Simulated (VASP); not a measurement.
# GW on BiTeBr: a test of the settings

How far does the GW correction to the gap of BiTeBr depend on the settings? The starting structure is a computed structure from the Materials Project. The atoms were first relaxed with LDA in that cell, in a run that isn't shown, and the relaxed structure is the one below.

Program: VASP 6.6.1. Level of theory: GW on LDA orbitals, with plane waves and PAW data sets made for GW. Results are calculated unless marked as measured.

### Step 1. The structure

It takes space group P3m1 (No. 156, trigonal). Conventional cell: a = 4.310 Å, b = 4.310 Å, c = 6.808 Å, α = 90.00°, β = 90.00°, γ = 120.00°. Nearest to Bi lie 3 Te at 3.02 Å and 3 Br at 3.07 Å. Te has 3 Bi at 3.02 Å nearest. Nearest to Br lie 3 Bi at 3.07 Å. Farther neighbours and most contacts between anions are not listed.

Coordinates:

```xyz
3
Lattice="4.3096 0.0000 0.0000 -2.1548 3.7322 0.0000 0.0000 0.0000 6.8078" Properties=species:S:1:pos:R:3 pbc="T T T"
Bi    0.0000    0.0000    0.0297
Te    0.0000    2.4882    1.7452
Br    2.1548    1.2441    5.0328
```

### Step 2. G0W0 (response cutoff 100 eV, 3×3×2 mesh)

It reads the orbitals and their derivatives (WAVECAR and WAVEDER) of a run with the empty bands, which follows a ground-state run; neither is shown.

INCAR reads:

```
SYSTEM = BiTeBr
PREC = Accurate
ENCUT = 300
ISMEAR = 0
SIGMA = 0.01
LREAL = .FALSE.
GGA = CA
NBANDS = 252
ALGO = EVGW0
NELMGW = 1
ENCUTGW = 100
NOMEGA = 40
PRECFOCK = Fast
NBANDSGW = 24
LWAVE = .FALSE.
LCHARG = .FALSE.
```

POSCAR reads:

```
BiTeBr
1.0
    4.3096251506      0.0000000000      0.0000000000
   -2.1548125753      3.7322448612      0.0000000000
    0.0000000000      0.0000000000      6.8077732200
Bi Te Br
1 1 1
Direct
    0.0000000000      0.0000000000      0.0043667971
    0.3333333333      0.6666666667      0.2563603886
    0.6666666667      0.3333333333      0.7392728142
```

KPOINTS reads:

```
Automatic mesh
0
Gamma
3 3 2
0 0 0
```

PAW data sets: Bi_d_GW, Te_GW and Br_GW (LDA family, release 64).

Started as:

```sh
$ mpirun -np 4 vasp_std
```

Output:

```text
[banner, memory and clock lines left out]
running    4 mpi-ranks, on    1 nodes
 distrk:  each k-point on    4 cores,    1 groups
 distr:  one band on    1 cores,    4 groups

 POSCAR found type information on POSCAR BiTeBr
 POSCAR found :  3 types and       3 ions
|                                                                             |
|           W    W    AA    RRRRR   N    N  II  N    N   GGGG   !!!           |
|           W    W   A  A   R    R  NN   N  II  NN   N  G    G  !!!           |
|           W    W  A    A  R    R  N N  N  II  N N  N  G       !!!           |
|           W WW W  AAAAAA  RRRRR   N  N N  II  N  N N  G  GGG   !            |
|           WW  WW  A    A  R   R   N   NN  II  N   NN  G    G                |
|           W    W  A    A  R    R  N    N  II  N    N   GGGG   !!!           |
|                                                                             |
|     The default for ENCUTGWSOFT is different in this version of VASP.       |
|     please manually set ENCUTGWSOFT =100 in the INCAR file.                 |
|                                                                             |

 LDA part: xc-table for (Slater(with rela. corr.)+CA(PZ))
 , standard interpolation
 found WAVECAR, reading the header
 POSCAR, INCAR and KPOINTS ok, starting setup
 FFT: planning ... GRIDC
 FFT: planning ... GRID_SOFT
 FFT: planning ... GRID
 reading WAVECAR
 the WAVECAR file was read successfully
 initial charge from wavefunction
 available memory per node:    180.73 GB, setting MAXMEM to    185064

 The Fermi energy was updated, please check that it is located mid-gap
 values below the HOMO (VB) or above the LUMO (CB) will cause erroneous energies
 E-fermi :   2.3404

 calculate exact exchange contribution
 the WAVEDER file was read successfully
|                                                                             |
|           W    W    AA    RRRRR   N    N  II  N    N   GGGG   !!!           |
|           W    W   A  A   R    R  NN   N  II  NN   N  G    G  !!!           |
|           W    W  A    A  R    R  N N  N  II  N N  N  G       !!!           |
|           W WW W  AAAAAA  RRRRR   N  N N  II  N  N N  G  GGG   !            |
|           WW  WW  A    A  R   R   N   NN  II  N   NN  G    G                |
|           W    W  A    A  R    R  N    N  II  N    N   GGGG   !!!           |
|                                                                             |
|     Automatic setting of frequency mesh for GW failed. Frequency mesh       |
|     properly not suitable for determining QP energies. Consider             |
|     increasing number of kpoints.                                           |
|                                                                             |

energies w=
    0.000    0.000    2.587    0.000    5.161    0.000    7.708    0.000
   10.218    0.000   12.684    0.000   15.100    0.000   17.465    0.000
   19.780    0.000   22.049    0.000   24.277    0.000   26.470    0.000
   28.638    0.000   30.790    0.000   32.936    0.000   35.087    0.000
   37.256    0.000   39.456    0.000   41.702    0.000   44.011    0.000
   46.400    0.000   48.892    0.000   51.512    0.000   54.288    0.000
   57.256    0.000   60.459    0.000   63.949    0.000   67.793    0.000
   72.076    0.000   76.905    0.000   82.427    0.000   88.836    0.000
   96.403    0.000  105.510    0.000  116.722    0.000  130.902    0.000
  149.439    0.000  174.718    0.000  211.203    0.000  268.338    0.000
 responsefunction array rank=     264
 LDA part: xc-table for (Slater(with rela. corr.)+CA(PZ))
 , standard interpolation

 min. memory requirement per mpi rank    155.1 MB, per node    620.3 MB

 allocating  10 responsefunctions rank=   264
 shmem allocating  40 responsefunctions rank=   264
 response function shared by NCSHMEM nodes    1
 Doing           10  frequencies on each core in blocks of           40
NQ=   1    0.0000    0.0000    0.0000,
|.........|.........|.........|.........|.........|.........|.........|.........
 performed        200000 updates of chi_q(r,r)
 total number of BLAS operations        101.08 Gflops
NQ=   2    0.3333   -0.0000    0.0000,
|.........|.........|.........|.........|.........|.........|.........|.........
 performed        545000 updates of chi_q(r,r)
 total number of BLAS operations        271.18 Gflops
NQ=   3    0.3333    0.3333    0.0000,
|.........|.........|.........|.........|.........|.........|.........|.........
 performed        793000 updates of chi_q(r,r)
 total number of BLAS operations        391.70 Gflops
NQ=   4    0.0000    0.0000    0.5000,
|.........|.........|.........|.........|.........|.........|.........|.........
 performed        993000 updates of chi_q(r,r)
 total number of BLAS operations        503.52 Gflops
NQ=   5    0.3333   -0.0000    0.5000,
|.........|.........|.........|.........|.........|.........|.........|.........
 performed       1338000 updates of chi_q(r,r)
 total number of BLAS operations        679.15 Gflops
NQ=   6    0.3333    0.3333    0.5000,
|.........|.........|.........|.........|.........|.........|.........|.........
 performed       1586000 updates of chi_q(r,r)
 total number of BLAS operations        793.87 Gflops
 resolving degeneracies of screened two electron integrals

 calculate QP shifts <psi_nk| G(iteration)W_0 |psi_nk>: iteration 1
 entering main loop
```

It took 57 s on 4 MPI ranks of Intel Xeon Platinum 8375C at 2.90GHz (Ice Lake), shared host; peak memory 0.85 GiB.

Lines that name or quote the potential files are left out of all logs, and their timing lines are given in words.

Parts of OUTCAR (step 2):

```text
ion  position               nearest neighbor table
   1  0.000  0.000  0.004-   2 3.02   2 3.02   2 3.02
   2  0.333  0.667  0.256-   1 3.02   1 3.02   1 3.02
   3  0.667  0.333  0.739-

  LATTYP: Found a hexagonal cell.
 ALAT       =     4.3096251506
 C/A-ratio  =     1.5796671363

 Subroutine GETGRP returns: Found  6 space group operations
 (whereof  6 operations were pure point group operations)

The static configuration has the point symmetry C_3v.

 Found      6 irreducible k-points:

   k-points           NKPTS =      6   k-points in BZ     NKDIM =     18   number of bands    NBANDS=    252

   dimension x,y,z NGX =    24 NGY =   24 NGZ =   40
   dimension x,y,z NGXF=    48 NGYF=   48 NGZF=   80

   ENCUT  =  300.0 eV  22.05 Ry    4.70 a.u.   6.09  6.09  9.61*2*pi/ulx,y,z

   NELECT =      30.0000    total number of electrons

  energy-cutoff  :      300.00
  volume of cell :      109.50
      direct lattice vectors                 reciprocal lattice vectors
     4.309625151  0.000000000  0.000000000     0.232038742  0.133967630  0.000000000
    -2.154812575  3.732244861  0.000000000     0.000000000  0.267935261  0.000000000
     0.000000000  0.000000000  6.807773220     0.000000000  0.000000000  0.146890910

 k-points in reciprocal lattice and weights: Automatic mesh
   0.00000000  0.00000000  0.00000000       0.056
   0.33333333 -0.00000000  0.00000000       0.333
   0.33333333  0.33333333  0.00000000       0.111
   0.00000000  0.00000000  0.50000000       0.056
   0.33333333 -0.00000000  0.50000000       0.333
   0.33333333  0.33333333  0.50000000       0.111

 E-fermi :   2.3404

 QP shifts <psi_nk| G(iteration)W_0 |psi_nk>: iteration 1
 for sc-GW calculations column KS-energies equals QP-energies in previous step
 and V_xc(KS)=  KS-energies - (<T + V_ion + V_H > + <T+V_H+V_ion>^1  + <V_x>^1)
 k-point   1 :       0.0000    0.0000    0.0000
  band No.  KS-energies  QP-energies   sigma(KS)   V_xc(KS)     V^pw_x(r,r')   Z            occupation Imag(sigma)
    ...
     12      -0.0411      -1.3855     -14.3079     -12.7056     -16.0988       0.8391       2.0000       0.8566
     13       1.1348       0.4063     -11.5497     -10.6915     -12.2407       0.8489       2.0000       0.5207
     14       1.3085       0.4994     -12.1825     -11.2247     -13.0024       0.8448       2.0000       0.5421
     15       1.3085       0.4994     -12.1825     -11.2247     -13.0024       0.8448       2.0000       0.5421
     16       3.2948       4.3926      -9.2601     -10.5409      -6.5667       0.8571       0.0000      -0.5825
     17       4.2565       5.3921      -9.9061     -11.2324      -7.2596       0.8562       0.0000      -0.5914
     18       4.2565       5.3921      -9.9061     -11.2324      -7.2596       0.8562       0.0000      -0.5914
     19       7.9455       9.1734      -6.7332      -8.1387      -3.4871       0.8736       0.0000      -0.7802
    ...

 k-point   2 :       0.3333   -0.0000    0.0000
  band No.  KS-energies  QP-energies   sigma(KS)   V_xc(KS)     V^pw_x(r,r')   Z            occupation Imag(sigma)
    ...
     12      -0.7772      -2.1154     -13.3883     -11.8059     -15.0850       0.8456       2.0000       0.8729
     13       0.4678      -0.5884     -12.7021     -11.4500     -13.9102       0.8435       2.0000       0.6812
     14       1.0143       0.0402     -12.8822     -11.7246     -14.0002       0.8415       2.0000       0.6284
     15       1.3443       0.5282     -12.4548     -11.4878     -13.2640       0.8439       2.0000       0.5516
     16       3.7524       4.8575      -9.2054     -10.4917      -6.5207       0.8591       0.0000      -0.5950
     17       4.9005       6.1064      -9.8015     -11.2083      -7.0738       0.8572       0.0000      -0.6337
     18       5.4650       6.7513      -9.7663     -11.2629      -6.9198       0.8595       0.0000      -0.6900
     19       7.0169       8.0668      -6.8660      -8.0726      -3.7274       0.8702       0.0000      -0.7500
    ...

 k-point   3 :       0.3333    0.3333    0.0000
  band No.  KS-energies  QP-energies   sigma(KS)   V_xc(KS)     V^pw_x(r,r')   Z            occupation Imag(sigma)
    ...
     12      -1.3928      -2.7581     -12.9041     -11.2990     -14.5944       0.8506       2.0000       0.9047
     13      -0.1555      -1.3602     -12.6024     -11.1765     -14.0251       0.8448       2.0000       0.7630
     14       0.2769      -0.8223     -12.0703     -10.7737     -13.2768       0.8478       2.0000       0.6989
     15       0.8725      -0.0658     -12.4737     -11.3662     -13.4197       0.8472       2.0000       0.6027
     16       5.1940       6.4466     -10.0766     -11.5385      -7.2976       0.8568       0.0000      -0.6632
     17       5.7885       7.1547     -10.0974     -11.6864      -7.2099       0.8598       0.0000      -0.7273
     18       5.8812       7.2927     -10.1227     -11.7671      -7.1479       0.8584       0.0000      -0.7388
     19       8.1712       9.2893      -6.7684      -8.0522      -3.4899       0.8710       0.0000      -0.8166
    ...

 k-point   4 :       0.0000    0.0000    0.5000
  band No.  KS-energies  QP-energies   sigma(KS)   V_xc(KS)     V^pw_x(r,r')   Z            occupation Imag(sigma)
    ...
     12      -0.0562      -1.4014     -14.2731     -12.6714     -16.0641       0.8399       2.0000       0.8597
     13       1.3870       0.5748     -12.2900     -11.3271     -13.1205       0.8434       2.0000       0.5421
     14       1.3870       0.5748     -12.2900     -11.3271     -13.1205       0.8434       2.0000       0.5421
     15       1.7644       1.0921     -12.1986     -11.4021     -12.7498       0.8441       2.0000       0.4781
     16       2.9165       4.0548      -9.0522     -10.3777      -6.3409       0.8588       0.0000      -0.5870
     17       4.0853       5.1933      -9.7556     -11.0494      -7.1412       0.8563       0.0000      -0.5786
     18       4.0853       5.1933      -9.7556     -11.0494      -7.1412       0.8563       0.0000      -0.5786
     19       8.0519       9.1636      -6.5204      -7.7949      -3.3227       0.8723       0.0000      -0.7871
    ...

[... 2 further parts left out ...]
```

G0W0 (response cutoff 100 eV, 3×3×2 mesh): the quasiparticle gap on this mesh is 2.963 eV, +1.811 eV from the LDA gap on the same points, with 252 bands.

### Step 3. G0W0 (response cutoff 160 eV, 3×3×2 mesh)

It reads the orbitals and their derivatives (WAVECAR and WAVEDER) of a run with the empty bands, which follows a ground-state run; neither is shown.

INCAR, as its differences from that of step 2:

```diff
@@ -7,6 +7,6 @@
 GGA = CA
-NBANDS = 252
+NBANDS = 504
 ALGO = EVGW0
 NELMGW = 1
-ENCUTGW = 100
+ENCUTGW = 160
 NOMEGA = 40
```

POSCAR is that of step 2.

KPOINTS is that of step 2.

Started as:

```sh
$ mpirun -np 4 vasp_std
```

Output:

```text
[banner, memory and clock lines left out]
running    4 mpi-ranks, on    1 nodes
[...]
|                                                                             |
|           W    W    AA    RRRRR   N    N  II  N    N   GGGG   !!!           |
|           W    W   A  A   R    R  NN   N  II  NN   N  G    G  !!!           |
|           W    W  A    A  R    R  N N  N  II  N N  N  G       !!!           |
|           W WW W  AAAAAA  RRRRR   N  N N  II  N  N N  G  GGG   !            |
|           WW  WW  A    A  R   R   N   NN  II  N   NN  G    G                |
|           W    W  A    A  R    R  N    N  II  N    N   GGGG   !!!           |
|                                                                             |
|     The default for ENCUTGWSOFT is different in this version of VASP.       |
|     please manually set ENCUTGWSOFT =160 in the INCAR file.                 |
|                                                                             |

 LDA part: xc-table for (Slater(with rela. corr.)+CA(PZ))
[...]
total number of BLAS operations        902.31 Gflops
NQ=   2    0.3333   -0.0000    0.0000,
|.........|.........|.........|.........|.........|.........|.........|.........
 performed       1108000 updates of chi_q(r,r)
 total number of BLAS operations       2267.97 Gflops
NQ=   3    0.3333    0.3333    0.0000,
|.........|.........|.........|.........|.........|.........|.........|.........
 performed       1613000 updates of chi_q(r,r)
 total number of BLAS operations       3247.81 Gflops
NQ=   4    0.0000    0.0000    0.5000,
|.........|.........|.........|.........|.........|.........|.........|.........
 performed       2022000 updates of chi_q(r,r)
 total number of BLAS operations       4046.71 Gflops
NQ=   5    0.3333   -0.0000    0.5000,
|.........|.........|.........|.........|.........|.........|.........|.........
 performed       2721000 updates of chi_q(r,r)
 total number of BLAS operations       5490.86 Gflops
NQ=   6    0.3333    0.3333    0.5000,
|.........|.........|.........|.........|.........|.........|.........|.........
 performed       3226000 updates of chi_q(r,r)
 total number of BLAS operations       6494.74 Gflops
 resolving degeneracies of screened two electron integrals

 calculate QP shifts <psi_nk| G(iteration)W_0 |psi_nk>: iteration 1
 entering main loop
[key lines of the parts left out:]
E-fermi :   2.3404
```

The job ended after 2.6 min (4 MPI ranks; peak memory 1.7 GiB; 10 min of CPU time).

OUTCAR, selected parts (step 3):

```text
 QP shifts <psi_nk| G(iteration)W_0 |psi_nk>: iteration 1
 for sc-GW calculations column KS-energies equals QP-energies in previous step
 and V_xc(KS)=  KS-energies - (<T + V_ion + V_H > + <T+V_H+V_ion>^1  + <V_x>^1)
 k-point   1 :       0.0000    0.0000    0.0000
  band No.  KS-energies  QP-energies   sigma(KS)   V_xc(KS)     V^pw_x(r,r')   Z            occupation Imag(sigma)
    ...
     12      -0.0411      -1.6074     -14.5761     -12.7056     -16.0988       0.8374       2.0000       0.8497
     13       1.1348       0.2425     -11.7438     -10.6915     -12.2407       0.8479       2.0000       0.5151
     14       1.3085       0.3228     -12.3925     -11.2247     -13.0024       0.8441       2.0000       0.5362
     15       1.3085       0.3228     -12.3925     -11.2247     -13.0024       0.8441       2.0000       0.5362
     16       3.2948       4.2322      -9.4456     -10.5409      -6.5667       0.8558       0.0000      -0.5865
     17       4.2565       5.2097     -10.1183     -11.2324      -7.2596       0.8556       0.0000      -0.5962
     18       4.2565       5.2097     -10.1183     -11.2324      -7.2596       0.8556       0.0000      -0.5962
     19       7.9455       9.0688      -6.8527      -8.1387      -3.4871       0.8734       0.0000      -0.7828
    ...

[... 1 part as in an earlier step ...]

[... 2 further parts left out ...]
[key lines of the parts left out:]
E-fermi :   2.3404
```

G0W0 (response cutoff 160 eV, 3×3×2 mesh): the quasiparticle gap on this mesh is 2.991 eV, +1.839 eV from the LDA gap on the same points, with 504 bands.

### Going back to the frequency grid

The log of the run of step 2 flags a fault:

```text
 -----------------------------------------------------------------------------
|                                                                             |
|           W    W    AA    RRRRR   N    N  II  N    N   GGGG   !!!           |
|           W    W   A  A   R    R  NN   N  II  NN   N  G    G  !!!           |
|           W    W  A    A  R    R  N N  N  II  N N  N  G       !!!           |
|           W WW W  AAAAAA  RRRRR   N  N N  II  N  N N  G  GGG   !            |
|           WW  WW  A    A  R   R   N   NN  II  N   NN  G    G                |
|           W    W  A    A  R    R  N    N  II  N    N   GGGG   !!!           |
|                                                                             |
|     Automatic setting of frequency mesh for GW failed. Frequency mesh       |
|     properly not suitable for determining QP energies. Consider             |
|     increasing number of kpoints.                                           |
|                                                                             |
 -----------------------------------------------------------------------------
```

NOMEGA = 40 has to cover frequencies up to 268 eV, and near 10 eV its points are 2.51 eV apart. Its first step, 2.59 eV, is too large beside a starting gap of 1.15 eV. The warning suggests more k points, but the grid itself can be refined on the same mesh. Unless CSHIFT is set, fewer frequencies also mean a wider broadening of the response, and a wide broadening shifts the quasiparticle levels.

The cure is more frequencies, with the end of the grid's dense part (OMEGAMAX) set by hand. CSHIFT is fixed as well, or the broadening would change with every grid. After a fresh ground state and empty bands, the GW step runs with these changes:

```diff
-NOMEGA = 40
+NOMEGA = 384
+MAXMEM = 1400
+OMEGAMAX = 30
+CSHIFT = 0.2
```

MAXMEM only caps each rank's memory. Started by `mpirun -np 7 vasp_std`, it gives these band edges in OUTCAR:

```text
 k-point   4 :       0.0000    0.0000    0.5000
  band No.  KS-energies  QP-energies   sigma(KS)   V_xc(KS)     V^pw_x(r,r')   Z            occupation Imag(sigma)
    ...
     15       1.7644       1.5708     -11.6639     -11.4021     -12.7498       0.7395       2.0000       0.0340
     16       2.9165       3.3746      -9.7752     -10.3777      -6.3409       0.7604       0.0000      -0.0444
```

One finer run alone wouldn't show convergence, so it is part of a series:

| run | NOMEGA | OMEGAMAX (eV) | CSHIFT (eV) | spacing near 10 eV (eV) | grid warning | gap (eV) | wall time |
| --- | --- | --- | --- | --- | --- | --- | --- |
| first run | 40 | default | default | 2.51 | yes | 2.963 | 57 s |
| the same again | 40 | default | default | 2.51 | yes | 2.963 | 48 s |
| test | 192 | 30 | 0.4 | 0.30 | no | 1.827 | 71 s |
| test | 192 | 30 | 0.2 | 0.30 | no | 1.805 | 69 s |
| rerun | 384 | 30 | 0.2 | 0.15 | no | 1.804 | 1.7 min |

Doubling the grid from 192 to 384 points moves the gap by 1 meV, and the warning is gone. Halving the broadening from 0.4 to 0.2 eV moves it by 22 meV. That leaves about 0.02 eV of doubt from the frequency integration. The first run was on 4 MPI ranks of Intel Xeon Platinum 8375C at 2.90GHz (Ice Lake), shared host. The new runs used another build of VASP 6.6.1, on 7 MPI ranks of AMD EPYC (Zen 4) in a virtual machine, shared host.

Each of these GW runs was repeated in this way:

| run | first gap (eV) | rerun (eV) | change (eV) | NOMEGA | last doubling (eV) | wall time, on various hosts |
| --- | --- | --- | --- | --- | --- | --- |
| G0W0 on LDA, 252 bands, ENCUTGW 100 eV (step 2) | 2.963 | 1.804 | -1.159 | 40 → 384 | -0.001 | 57 s (4 ranks) → 1.7 min (7 ranks) |
| G0W0 on LDA, 504 bands, ENCUTGW 160 eV (step 3) | 2.991 | 1.842 | -1.149 | 40 → 384 | +0.009 | 2.6 min (4 ranks) → 4.4 min (14 ranks) |

The coarse grids put every gap too high, by 1.15 to 1.16 eV. The reruns' values replace them. Differences between these gaps change by up to 0.010 eV. Anything else that rests on VASP's first quasiparticle levels still carries the first grid's error. Convergence in the bands, the response cutoff and the k mesh is a separate matter, which this test doesn't settle.

(Continued in part 2 of 2.)

[Lines on the potential files, build, host, timing and source positions are cut from VASP's logs without a mark.]

[Logs are printed without paths, hosts, clocks, repeated set-up lines and the standing remarks that a program may print on its own settings, such as how far it seeks lower states.]

[Hosts, paths, dates, database ids (printed as entryN), source tags and the programs' standing remarks are cut or masked in the printed files.]
